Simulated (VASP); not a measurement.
# Cu2O (Pn-3m): band edges, masses and strain, part 4 of 8

Aim: the gap of Cu2O, the masses at its band edges and their response to strain. The start is a cell from a database of measured crystal structures.

VASP 6.6.1, plane waves and PAW; the level of theory is named at each step.

So far, least gap on mesh and path (eV): step 3 (bands on a dense mesh) 0.491.

The database entry behind the starting cell differs from later determinations by our own check (0.1 to 0.3 % short, probably kX units), so it need not match the best structure at ambient conditions.

## 5. Dielectric tensor, Born charges and zone-centre modes (continued)

Level of this step: PBEsol; plane waves and PAW (Cu, O) (VASP).

From OUTCAR (step 5):

```text
   NELECT =      56.0000    total number of electrons

 MACROSCOPIC STATIC DIELECTRIC TENSOR (including local field effects in DFT)
 ------------------------------------------------------
           9.969024    -0.000000     0.000000
          -0.000000     9.969024     0.000000
          -0.000000     0.000000     9.969024
 ------------------------------------------------------

 PIEZOELECTRIC TENSOR (including local field effects)  for field in x, y, z        (C/m^2)
          XX          YY          ZZ          XY          YZ          ZX
  --------------------------------------------------------------------------------
  x     0.00000     0.00000     0.00000    -0.00000     0.00000    -0.00000
  y     0.00000     0.00000     0.00000    -0.00000    -0.00000     0.00000
  z     0.00000     0.00000     0.00000     0.00000    -0.00000     0.00000

 BORN EFFECTIVE CHARGES (including local field effects) (in |e|, cummulative output)
 ---------------------------------------------------------------------------------
 ion    1
    1     0.85559     0.40120     0.40120
    2     0.40120     0.85559     0.40120
    3     0.40120     0.40120     0.85559
 ion    2
    1     0.85559    -0.40120    -0.40120
    2    -0.40120     0.85559     0.40120
    3    -0.40120     0.40120     0.85559
 ion    3
    1     0.85559     0.40120    -0.40120
    2     0.40120     0.85559    -0.40120
    3    -0.40120    -0.40120     0.85559
 ion    4
    1     0.85559    -0.40120     0.40120
    2    -0.40120     0.85559    -0.40120
    3     0.40120    -0.40120     0.85559
 ion    5
    1    -1.71118    -0.00000     0.00000
    2     0.00000    -1.71118    -0.00000
    3     0.00000     0.00000    -1.71118
 ion    6
    1    -1.71118    -0.00000    -0.00000
    2     0.00000    -1.71118    -0.00000
    3     0.00000     0.00000    -1.71118

 Eigenvectors and eigenvalues of the dynamical matrix
 ----------------------------------------------------

   1 f  =   19.009842 THz   119.442361 2PiTHz  634.100078 cm-1    78.618354 meV
             X         Y         Z           dx          dy          dz
      1.065000  1.065000  1.065000    -0.101373   -0.132624   -0.105839
      1.065000  3.195000  3.195000     0.152653   -0.174973   -0.148188
      3.195000  3.195000  1.065000    -0.101373   -0.132624    0.105839
      3.195000  1.065000  3.195000     0.152653   -0.174973    0.148188
      0.000000  0.000000  0.000000    -0.102040    0.612080   -0.000000
      2.130000  2.130000  2.130000    -0.102040    0.612080   -0.000000

   2 f  =   19.009842 THz   119.442361 2PiTHz  634.100078 cm-1    78.618354 meV
             X         Y         Z           dx          dy          dz
      1.065000  1.065000  1.065000    -0.128766   -0.128766   -0.155921
      1.065000  3.195000  3.195000     0.128766   -0.128766   -0.155921
      3.195000  3.195000  1.065000     0.128766    0.128766   -0.155921
      3.195000  1.065000  3.195000    -0.128766    0.128766   -0.155921
      0.000000  0.000000  0.000000    -0.000000    0.000000    0.620528
      2.130000  2.130000  2.130000    -0.000000    0.000000    0.620528

   3 f  =   19.009842 THz   119.442361 2PiTHz  634.100078 cm-1    78.618354 meV
             X         Y         Z           dx          dy          dz
      1.065000  1.065000  1.065000     0.174973    0.152653    0.148188
      1.065000  3.195000  3.195000     0.132624   -0.101373   -0.105839
      3.195000  3.195000  1.065000     0.174973    0.152653   -0.148188
      3.195000  1.065000  3.195000     0.132624   -0.101373    0.105839
      0.000000  0.000000  0.000000    -0.612080   -0.102040    0.000000
      2.130000  2.130000  2.130000    -0.612080   -0.102040   -0.000000

   4 f  =   15.483642 THz    97.286594 2PiTHz  516.478715 cm-1    64.035171 meV
             X         Y         Z           dx          dy          dz
      1.065000  1.065000  1.065000    -0.000000    0.000000   -0.000000
      1.065000  3.195000  3.195000     0.000000    0.000000   -0.000000
[...]
3.195000  1.065000  3.195000     0.352155   -0.344486   -0.009840
      0.000000  0.000000  0.000000     0.016820   -0.021555    0.240362
      2.130000  2.130000  2.130000     0.016820   -0.021555    0.240362

   9 f  =    4.436120 THz    27.872964 2PiTHz  147.973033 cm-1    18.346310 meV
             X         Y         Z           dx          dy          dz
      1.065000  1.065000  1.065000     0.265638   -0.273173   -0.102874
      1.065000  3.195000  3.195000    -0.161461    0.275907    0.446205
      3.195000  3.195000  1.065000     0.195229   -0.343582    0.089515
      3.195000  1.065000  3.195000    -0.091051    0.205497   -0.459564
      0.000000  0.000000  0.000000    -0.201703    0.131029    0.025865
      2.130000  2.130000  2.130000    -0.201703    0.131029    0.025865

  10 f  =    4.436120 THz    27.872964 2PiTHz  147.973033 cm-1    18.346310 meV
             X         Y         Z           dx          dy          dz
      1.065000  1.065000  1.065000     0.253075    0.140182    0.453279
      1.065000  3.195000  3.195000    -0.321507   -0.220496    0.092601
      3.195000  3.195000  1.065000     0.228950    0.116057   -0.457856
      3.195000  1.065000  3.195000    -0.297382   -0.244621   -0.097178
      0.000000  0.000000  0.000000     0.132494    0.202208    0.008862
      2.130000  2.130000  2.130000     0.132494    0.202208    0.008862

  11 f  =    2.478238 THz    15.571225 2PiTHz   82.665105 cm-1    10.249162 meV
             X         Y         Z           dx          dy          dz
      1.065000  1.065000  1.065000     0.344262    0.017903   -0.362165
      1.065000  3.195000  3.195000     0.344262   -0.017903    0.362165
      3.195000  3.195000  1.065000    -0.344262   -0.017903   -0.362165
      3.195000  1.065000  3.195000    -0.344262    0.017903    0.362165
      0.000000  0.000000  0.000000    -0.000000   -0.000000   -0.000000
      2.130000  2.130000  2.130000    -0.000000   -0.000000   -0.000000

  12 f  =    2.478238 THz    15.571225 2PiTHz   82.665105 cm-1    10.249162 meV
             X         Y         Z           dx          dy          dz
      1.065000  1.065000  1.065000    -0.219432    0.407856   -0.188423
      1.065000  3.195000  3.195000    -0.219432   -0.407856    0.188423
      3.195000  3.195000  1.065000     0.219432   -0.407856   -0.188423
      3.195000  1.065000  3.195000     0.219432    0.407856    0.188423
      0.000000  0.000000  0.000000     0.000000   -0.000000   -0.000000
      2.130000  2.130000  2.130000     0.000000   -0.000000   -0.000000

  13 f  =    2.137448 THz    13.429982 2PiTHz   71.297591 cm-1     8.839771 meV
             X         Y         Z           dx          dy          dz
      1.065000  1.065000  1.065000    -0.135479    0.025564    0.109915
      1.065000  3.195000  3.195000     0.135479   -0.309161    0.444640
      3.195000  3.195000  1.065000    -0.419076    0.309161   -0.109915
      3.195000  1.065000  3.195000     0.419076   -0.025564   -0.444640
      0.000000  0.000000  0.000000     0.000000    0.000000    0.000000
      2.130000  2.130000  2.130000     0.000000    0.000000    0.000000
    [... 43 further lines ...]
      0.000000  0.000000  0.000000     0.079935   -0.223522   -0.008506
      2.130000  2.130000  2.130000     0.079935   -0.223522   -0.008506

 MACROSCOPIC STATIC DIELECTRIC TENSOR IONIC CONTRIBUTION
 ------------------------------------------------------
           0.964268     0.000000    -0.000000
           0.000000     0.964268     0.000000
           0.000000     0.000000     0.964268
 ------------------------------------------------------

 ELASTIC MODULI CONTR FROM IONIC RELAXATION (kBar)
 Direction    XX          YY          ZZ          XY          YZ          ZX
 --------------------------------------------------------------------------------
 XX          -0.0000      0.0000      0.0000      0.0000     -0.0000      0.0000
 YY           0.0000     -0.0000      0.0000      0.0000      0.0000     -0.0000
 ZZ           0.0000      0.0000     -0.0000     -0.0000      0.0000      0.0000
 XY           0.0000      0.0000     -0.0000   -619.9136      0.0000     -0.0000
 YZ          -0.0000      0.0000      0.0000      0.0000   -619.9136      0.0000
 ZX           0.0000     -0.0000      0.0000     -0.0000      0.0000   -619.9136
 --------------------------------------------------------------------------------

 PIEZOELECTRIC TENSOR IONIC CONTR  for field in x, y, z        (C/m^2)
          XX          YY          ZZ          XY          YZ          ZX
  --------------------------------------------------------------------------------
  x    -0.00000     0.00000     0.00000    -0.00000    -0.00000     0.00000
  y     0.00000    -0.00000     0.00000     0.00000    -0.00000     0.00000
  z     0.00000     0.00000    -0.00000     0.00000    -0.00000     0.00000

[... 12 parts as in an earlier step ...]

[... 1 further part left out ...]
```

Energies printed during the response cycles are not total energies of the cell. With a direct gap this small, the dielectric response converges slowly with the mesh, so tensor and charges are uncertain; a mesh that holds the point of the least gap tends to give too large a tensor.

Numbers from this step:

| Item | Value |
| --- | --- |
| pressure of the cell | -2.389 GPa |
| largest force of the cell | 0 eV/Å |
| gap on the k-mesh | 0.4910 eV |
| least direct gap on the k-mesh | 0.4910 eV |

Electronic dielectric tensor with local fields:

```
9.97 0.00 0.00
0.00 9.97 0.00
0.00 0.00 9.97
```

Ionic part of the static dielectric tensor:

```
0.9643 0.0000 0.0000
0.0000 0.9643 0.0000
0.0000 0.0000 0.9643
```

Born effective charge (e), principal values of the symmetric part by kind of site:

```
atom  atoms with these values    low  middle   high   mean
 Cu1                        4   0.45    0.45   1.66   0.86
  O5                        2  -1.71   -1.71  -1.71  -1.71
```

In full for O5:

```
-1.71  0.00  0.00
 0.00 -1.71  0.00
 0.00  0.00 -1.71
```

Infrared lines, with heights relative to the strongest:

```
position (cm⁻¹)  lines merged  squared mode dipole, relative
             71             3                            0.0
             83             2                            0.0
            148             3                            2.4
            351             1                            0.0
            516             3                            0.0
            634             3                            100
```

Transverse limit, no LO-TO splitting. Modes at Γ, with each element's share of the kinetic energy:

```
mode  frequency (cm⁻¹)  symmetry       IR  Cu %  O %
   1              -0.6  acoustic   4.0e-7    89   11
   2              -0.6  acoustic   4.0e-7    89   11
   3              -0.6  acoustic   4.0e-7    89   11
   4              71.3       T2u  3.0e-35   100    0
   5              71.3       T2u  1.2e-34   100    0
   6              71.3       T2u  9.7e-35   100    0
   7              82.7        Eu        0   100    0
   8              82.7        Eu        0   100    0
   9             148.0       T1u    0.010    88   12
  10             148.0       T1u    0.010    88   12
  11             148.0       T1u    0.010    88   12
  12             350.8       A2u        0   100    0
  13             516.5       T2g        0     0  100
  14             516.5       T2g        0     0  100
  15             516.5       T2g        0     0  100
  16             634.1       T1u     0.42    23   77
  17             634.1       T1u     0.42    23   77
  18             634.1       T1u     0.42    23   77
```

Displacements in mode 5 (71.3 cm⁻¹), the largest set to 1:
```
Cu1  1.00 -0.03 -0.97
Cu2 -1.00 -0.93 -0.07
Cu3  0.04  0.93  0.97
Cu4 -0.04  0.03  0.07
O5   0.00  0.00  0.00
O6   0.00  0.00  0.00
```

Displacements in mode 9 (148.0 cm⁻¹), the largest set to 1:
```
Cu1  0.55  0.31  0.99
Cu2 -0.70 -0.48  0.20
Cu3  0.50  0.25 -1.00
Cu4 -0.65 -0.53 -0.21
O5   0.58  0.88  0.04
O6   0.58  0.88  0.04
```

## 6. Bands on the mesh of the strain series

The unstrained gap is taken on the mesh of the strained cells, so that mesh errors cancel.

INCAR reads:

```
SYSTEM = Cu2O
PREC = Accurate
ENCUT = 520
EDIFF = 1E-06
NELM = 100
ISMEAR = 0
SIGMA = 0.02
LREAL = .FALSE.
ALGO = Normal
GGA = PS
NBANDS = 44
LORBIT = 11
LWAVE = .FALSE.
LCHARG = .FALSE.
KPAR = 4
ISIF = 2
```

POSCAR reads:

```
Cu2O
1.0
    4.2600000000      0.0000000000      0.0000000000
    0.0000000000      4.2600000000      0.0000000000
    0.0000000000      0.0000000000      4.2600000000
Cu O
4 2
Direct
    0.2500000000      0.2500000000      0.2500000000
    0.2500000000      0.7500000000      0.7500000000
    0.7500000000      0.7500000000      0.2500000000
    0.7500000000      0.2500000000      0.7500000000
    0.0000000000      0.0000000000      0.0000000000
    0.5000000000      0.5000000000      0.5000000000
```

KPOINTS reads:

```
Automatic mesh
0
Gamma
6 6 6
0 0 0
```

KPOINTS_OPT reads:

```
Line mode
16
Line-mode
Reciprocal
  0.00000000   0.00000000   0.00000000 GAMMA
  0.00000000   0.50000000   0.00000000 X

  0.00000000   0.50000000   0.00000000 X
  0.50000000   0.50000000   0.00000000 M

  0.50000000   0.50000000   0.00000000 M
  0.00000000   0.00000000   0.00000000 GAMMA

  0.00000000   0.00000000   0.00000000 GAMMA
  0.50000000   0.50000000   0.50000000 R

  0.50000000   0.50000000   0.50000000 R
  0.00000000   0.50000000   0.00000000 X

  0.50000000   0.50000000   0.00000000 M
  0.50000000   0.50000000   0.50000000 R
```

PAW data sets: Cu and O (PBE family, release 64).

Launch:

```bash
> mpirun -np 4 vasp_std
```

Log:

```text
[... set-up lines as in an earlier step ...]
 entering main loop
       N       E                     dE             d eps       ncg     rms          rms(c)
DAV:   1     0.552459172906E+03    0.55246E+03   -0.23683E+04  1784   0.199E+03
DAV:   2     0.629478418042E+02   -0.48951E+03   -0.45208E+03  1768   0.412E+02
DAV:   3    -0.304757856643E+02   -0.93424E+02   -0.86734E+02  1896   0.190E+02
[... 3 lines left out ...]
DAV:   7    -0.299480860592E+02    0.40025E+01   -0.12854E+01  2372   0.796E+01    0.281E+00
DAV:   8    -0.299645168810E+02   -0.16431E-01   -0.95803E-01  2460   0.604E+00    0.153E+00
DAV:   9    -0.299362859418E+02    0.28231E-01   -0.56133E-02  2224   0.268E+00    0.538E-01
DAV:  10    -0.299318094768E+02    0.44765E-02   -0.18272E-02  2432   0.199E+00    0.164E-01
DAV:  11    -0.299316117117E+02    0.19777E-03   -0.17460E-03  2576   0.482E-01    0.615E-02
DAV:  12    -0.299315504516E+02    0.61260E-04   -0.24054E-04  2432   0.168E-01    0.153E-02
DAV:  13    -0.299315511969E+02   -0.74529E-06   -0.51787E-05  2448   0.894E-02    0.622E-03
DAV:  14    -0.299315509701E+02    0.22679E-06   -0.44395E-06  1764   0.308E-02
   1 F= -.29931551E+02 E0= -.29931551E+02  d E =-.697968E-32
 Start KPOINTS_OPT (optional k-point list driver)
k-point batch [1-20\96]
       N       E                     dE             ncg
DAV:   1     0.118292295322E+05   -0.40015E+04     1800
DAV:   2     0.241764953946E+04   -0.94116E+04     1768
DAV:   3     0.602596059001E+03   -0.18151E+04     1888
DAV:   4     0.490567731024E+03   -0.11203E+03     2360
DAV:   5     0.488945814657E+03   -0.16219E+01     2148
DAV:   6     0.488908948443E+03   -0.36866E-01     2304
DAV:   7     0.488907619081E+03   -0.13294E-02     2248
DAV:   8     0.488907559002E+03   -0.60079E-04     2024
DAV:   9     0.488907555724E+03   -0.32778E-05     1604
DAV:  10     0.488907555381E+03   -0.34342E-06     1216
[...]
k-point batch [81-96\96]
       N       E                     dE             ncg
DAV:   1     0.147940042242E+05   -0.21056E+05     1416
DAV:   2     0.716179998436E+04   -0.76322E+04     1408
DAV:   3     0.572270719778E+04   -0.14391E+04     1504
DAV:   4     0.564248126107E+04   -0.80226E+02     1812
DAV:   5     0.564134118915E+04   -0.11401E+01     1720
DAV:   6     0.564131520594E+04   -0.25983E-01     1720
DAV:   7     0.564131409962E+04   -0.11063E-02     1728
DAV:   8     0.564131404256E+04   -0.57057E-04     1576
DAV:   9     0.564131403943E+04   -0.31254E-05     1312
DAV:  10     0.564131403911E+04   -0.32022E-06      960
```

Elapsed: 31 s, on 4 MPI ranks of AMD EPYC 9R45, shared host; peak memory 0.87 GiB; 2 min of CPU time.

From OUTCAR (step 6):

```text
   k-points           NKPTS =     20   k-points in BZ     NKDIM =     20   number of bands    NBANDS=     44

   NELECT =      56.0000    total number of electrons

 E-fermi :   4.7711

 k-point     1 :       0.0000    0.0000    0.0000
  band No.  band energies     occupation
    ...
     24       3.0394      2.00000
     25       3.0394      2.00000
     26       4.6095      2.00000
     27       4.6095      2.00000
     28       4.6095      2.00000
     29       5.1005      0.00000
     30       5.7864      0.00000
     31       5.7864      0.00000
     32      12.5046      0.00000
     33      12.5046      0.00000
    ...

  Total       -1.1118197     -1.1118197     -1.1118197      0.0000000     -0.0000000      0.0000000
  in kB      -23.0417861    -23.0417861    -23.0417861      0.0000000     -0.0000000      0.0000000
  external PRESSURE =     -23.0417861 kB  Pullay stress =       0.0000000 kB

 POSITION                                       TOTAL-FORCE (eV/Angst)
 -----------------------------------------------------------------------------------
      1.06500      1.06500      1.06500        -0.000000     -0.000000      0.000000
      1.06500      3.19500      3.19500         0.000000      0.000000      0.000000
      3.19500      3.19500      1.06500        -0.000000     -0.000000      0.000000
      3.19500      1.06500      3.19500         0.000000      0.000000     -0.000000
      0.00000      0.00000      0.00000         0.000000     -0.000000     -0.000000
      2.13000      2.13000      2.13000         0.000000     -0.000000     -0.000000
 -----------------------------------------------------------------------------------
    total drift:                               -0.000000      0.000000      0.000000

  FREE ENERGIE OF THE ION-ELECTRON SYSTEM (eV)
  ---------------------------------------------------
  free  energy   TOTEN  =       -29.9315509701 eV

  energy  without entropy=      -29.9315509701  energy(sigma->0) =      -29.93155097

[... 9 parts as in an earlier step ...]

[... 7 further parts left out ...]
```

This step gave:

```
SCF cycles   : 14
bands        : 44
Fermi energy : 4.771 eV
pressure     : -2.304 GPa
```

Electronic bands along the path, in eV, zero at the valence-band top; v1 is the highest filled band, c1 the lowest empty one:

```
          point     v4     v3     v2     v1    c1    c2    c3    c4
              Γ  -1.57   0.00   0.00   0.00  0.49  1.18  1.18  7.89
0.47 of the way  -1.57  -1.28  -0.13  -0.13  0.96  1.99  2.49  7.14
              X  -1.19  -1.19  -0.40  -0.40  2.23  2.23  4.18  4.18
0.53 of the way  -1.24  -1.24  -0.56  -0.56  2.17  2.17  3.85  3.85
              M  -1.20  -1.20  -0.66  -0.66  1.86  1.86  3.82  3.82
0.53 of the way  -1.52  -1.21  -0.55  -0.25  1.33  2.46  3.02  5.60
              Γ  -1.57   0.00   0.00   0.00  0.49  1.18  1.18  7.89
0.53 of the way  -1.44  -0.85  -0.85  -0.54  1.95  3.15  3.15  4.39
              R  -1.02  -0.57  -0.57  -0.57  2.40  2.40  2.40  4.85
0.53 of the way  -1.32  -1.11  -0.68  -0.57  2.28  2.79  3.12  4.42
              X  -1.19  -1.19  -0.40  -0.40  2.23  2.23  4.18  4.18
      jump to M  -1.20  -1.20  -0.66  -0.66  1.86  1.86  3.82  3.82
0.47 of the way  -0.98  -0.98  -0.86  -0.60  1.68  3.31  3.33  3.33
              R  -1.02  -0.57  -0.57  -0.57  2.40  2.40  2.40  4.85
```

Of the projections kept (Cu, O), the largest for each band there; the rest of the weight can lie on other orbitals:

```
point       v4       v3       v2       v1       c1       c2       c3       c4
    Γ  Cu 1.00  Cu 0.86  Cu 0.86  Cu 0.86  Cu 0.87  Cu 1.00  Cu 1.00  Cu 0.63
    X  Cu 0.84  Cu 0.84  Cu 0.87  Cu 0.87  Cu 0.64  Cu 0.64  Cu 1.00  Cu 1.00
    M  Cu 0.84  Cu 0.84  Cu 0.87  Cu 0.87  Cu 0.88  Cu 0.88  Cu 0.51  Cu 0.51
    Γ  Cu 1.00  Cu 0.86  Cu 0.86  Cu 0.86  Cu 0.87  Cu 1.00  Cu 1.00  Cu 0.63
    R  Cu 0.97  Cu 0.92  Cu 0.92  Cu 0.92  Cu 0.54  Cu 0.54  Cu 0.54  Cu 0.63
    X  Cu 0.84  Cu 0.84  Cu 0.87  Cu 0.87  Cu 0.64  Cu 0.64  Cu 1.00  Cu 1.00
```

The value for the least gap on mesh and path stays at 0.491 eV, as in step 3 (changed since: k-mesh 6×6×6 and points per path segment 16).

## Correction: LASPH was left off and too coarse a k mesh for the dielectric tensor

The input of the phonon run of Cu2O at PBEsol doesn't set LASPH, which is off by default. Inside the PAW spheres, exchange and correlation then miss part of what the density's non-spherical shape contributes. That usually matters most for d and f shells, such as those of Cu, and VASP doesn't warn of it.

The dielectric tensor of the same run comes from a 6×6×6 mesh. It converges far more slowly with the k mesh than the energy does, because the transitions with the least energy weigh most and often lie in a small part of the zone. VASP doesn't warn of that, so only denser meshes can show it.

The rerun turns LASPH on and has a denser mesh (without the modes, to save time). Changes to INCAR:

```diff
-IBRION = 8
+LASPH = .TRUE.
```

KPOINTS:

```
Automatic mesh
0
Gamma
18 18 18
0 0 0
```

VASP rounds the bands to 36 for these ranks. The runs of the test:

| run | LASPH | k mesh | ε∞ xx | Born charge xx of the first O (e) | wall time |
| --- | --- | --- | --- | --- | --- |
| first run | off | 6×6×6 | 9.969 | -1.711 | 3.1 min |
| the same again | off | 6×6×6 | 9.969 | -1.711 | 87 s |
| test | on | 9×9×9 | 9.402 | -1.661 | 1.8 min |
| test | on | 12×12×12 | 9.286 | -1.652 | 3.6 min |
| rerun | on | 18×18×18 | 9.247 | -1.650 | 8.7 min |

The last two rows agree within 0.039 in ε∞ and 0.003 e, so these results are converged in these settings to about that. The first run was on 4 MPI ranks of AMD EPYC 9R45 (Zen 5), shared host. The new runs used another build of VASP 6.6.1, on 16 MPI ranks of AMD EPYC (Zen 4) in a virtual machine, shared host.

ε∞ xx goes from 9.969 to 9.247 (-7.2 %) and the Born charge xx of the first O goes from -1.711 to -1.650 e (-3.6 %). The new values replace the first ones. The other numbers above are still those of the first settings.

[end of part 4 of 8]

[Lines on the potential files, build, host, timing and source positions are cut from VASP's logs without a mark.]

[Logs are printed without paths, hosts, clocks, repeated set-up lines and the standing remarks that a program may print on its own settings, such as how far it seeks lower states.]

[Hosts, paths, dates, database ids (printed as entryN), source tags and the programs' standing remarks are cut or masked in the printed files.]

[In band tables of VASP the shares of atoms and orbitals are scaled to a sum of 1 inside the atoms' spheres.]

[Gaps and slopes under strain along one axis are those of the sampled path and mesh points; where strain splits equal valleys, another of them can be the edge.]
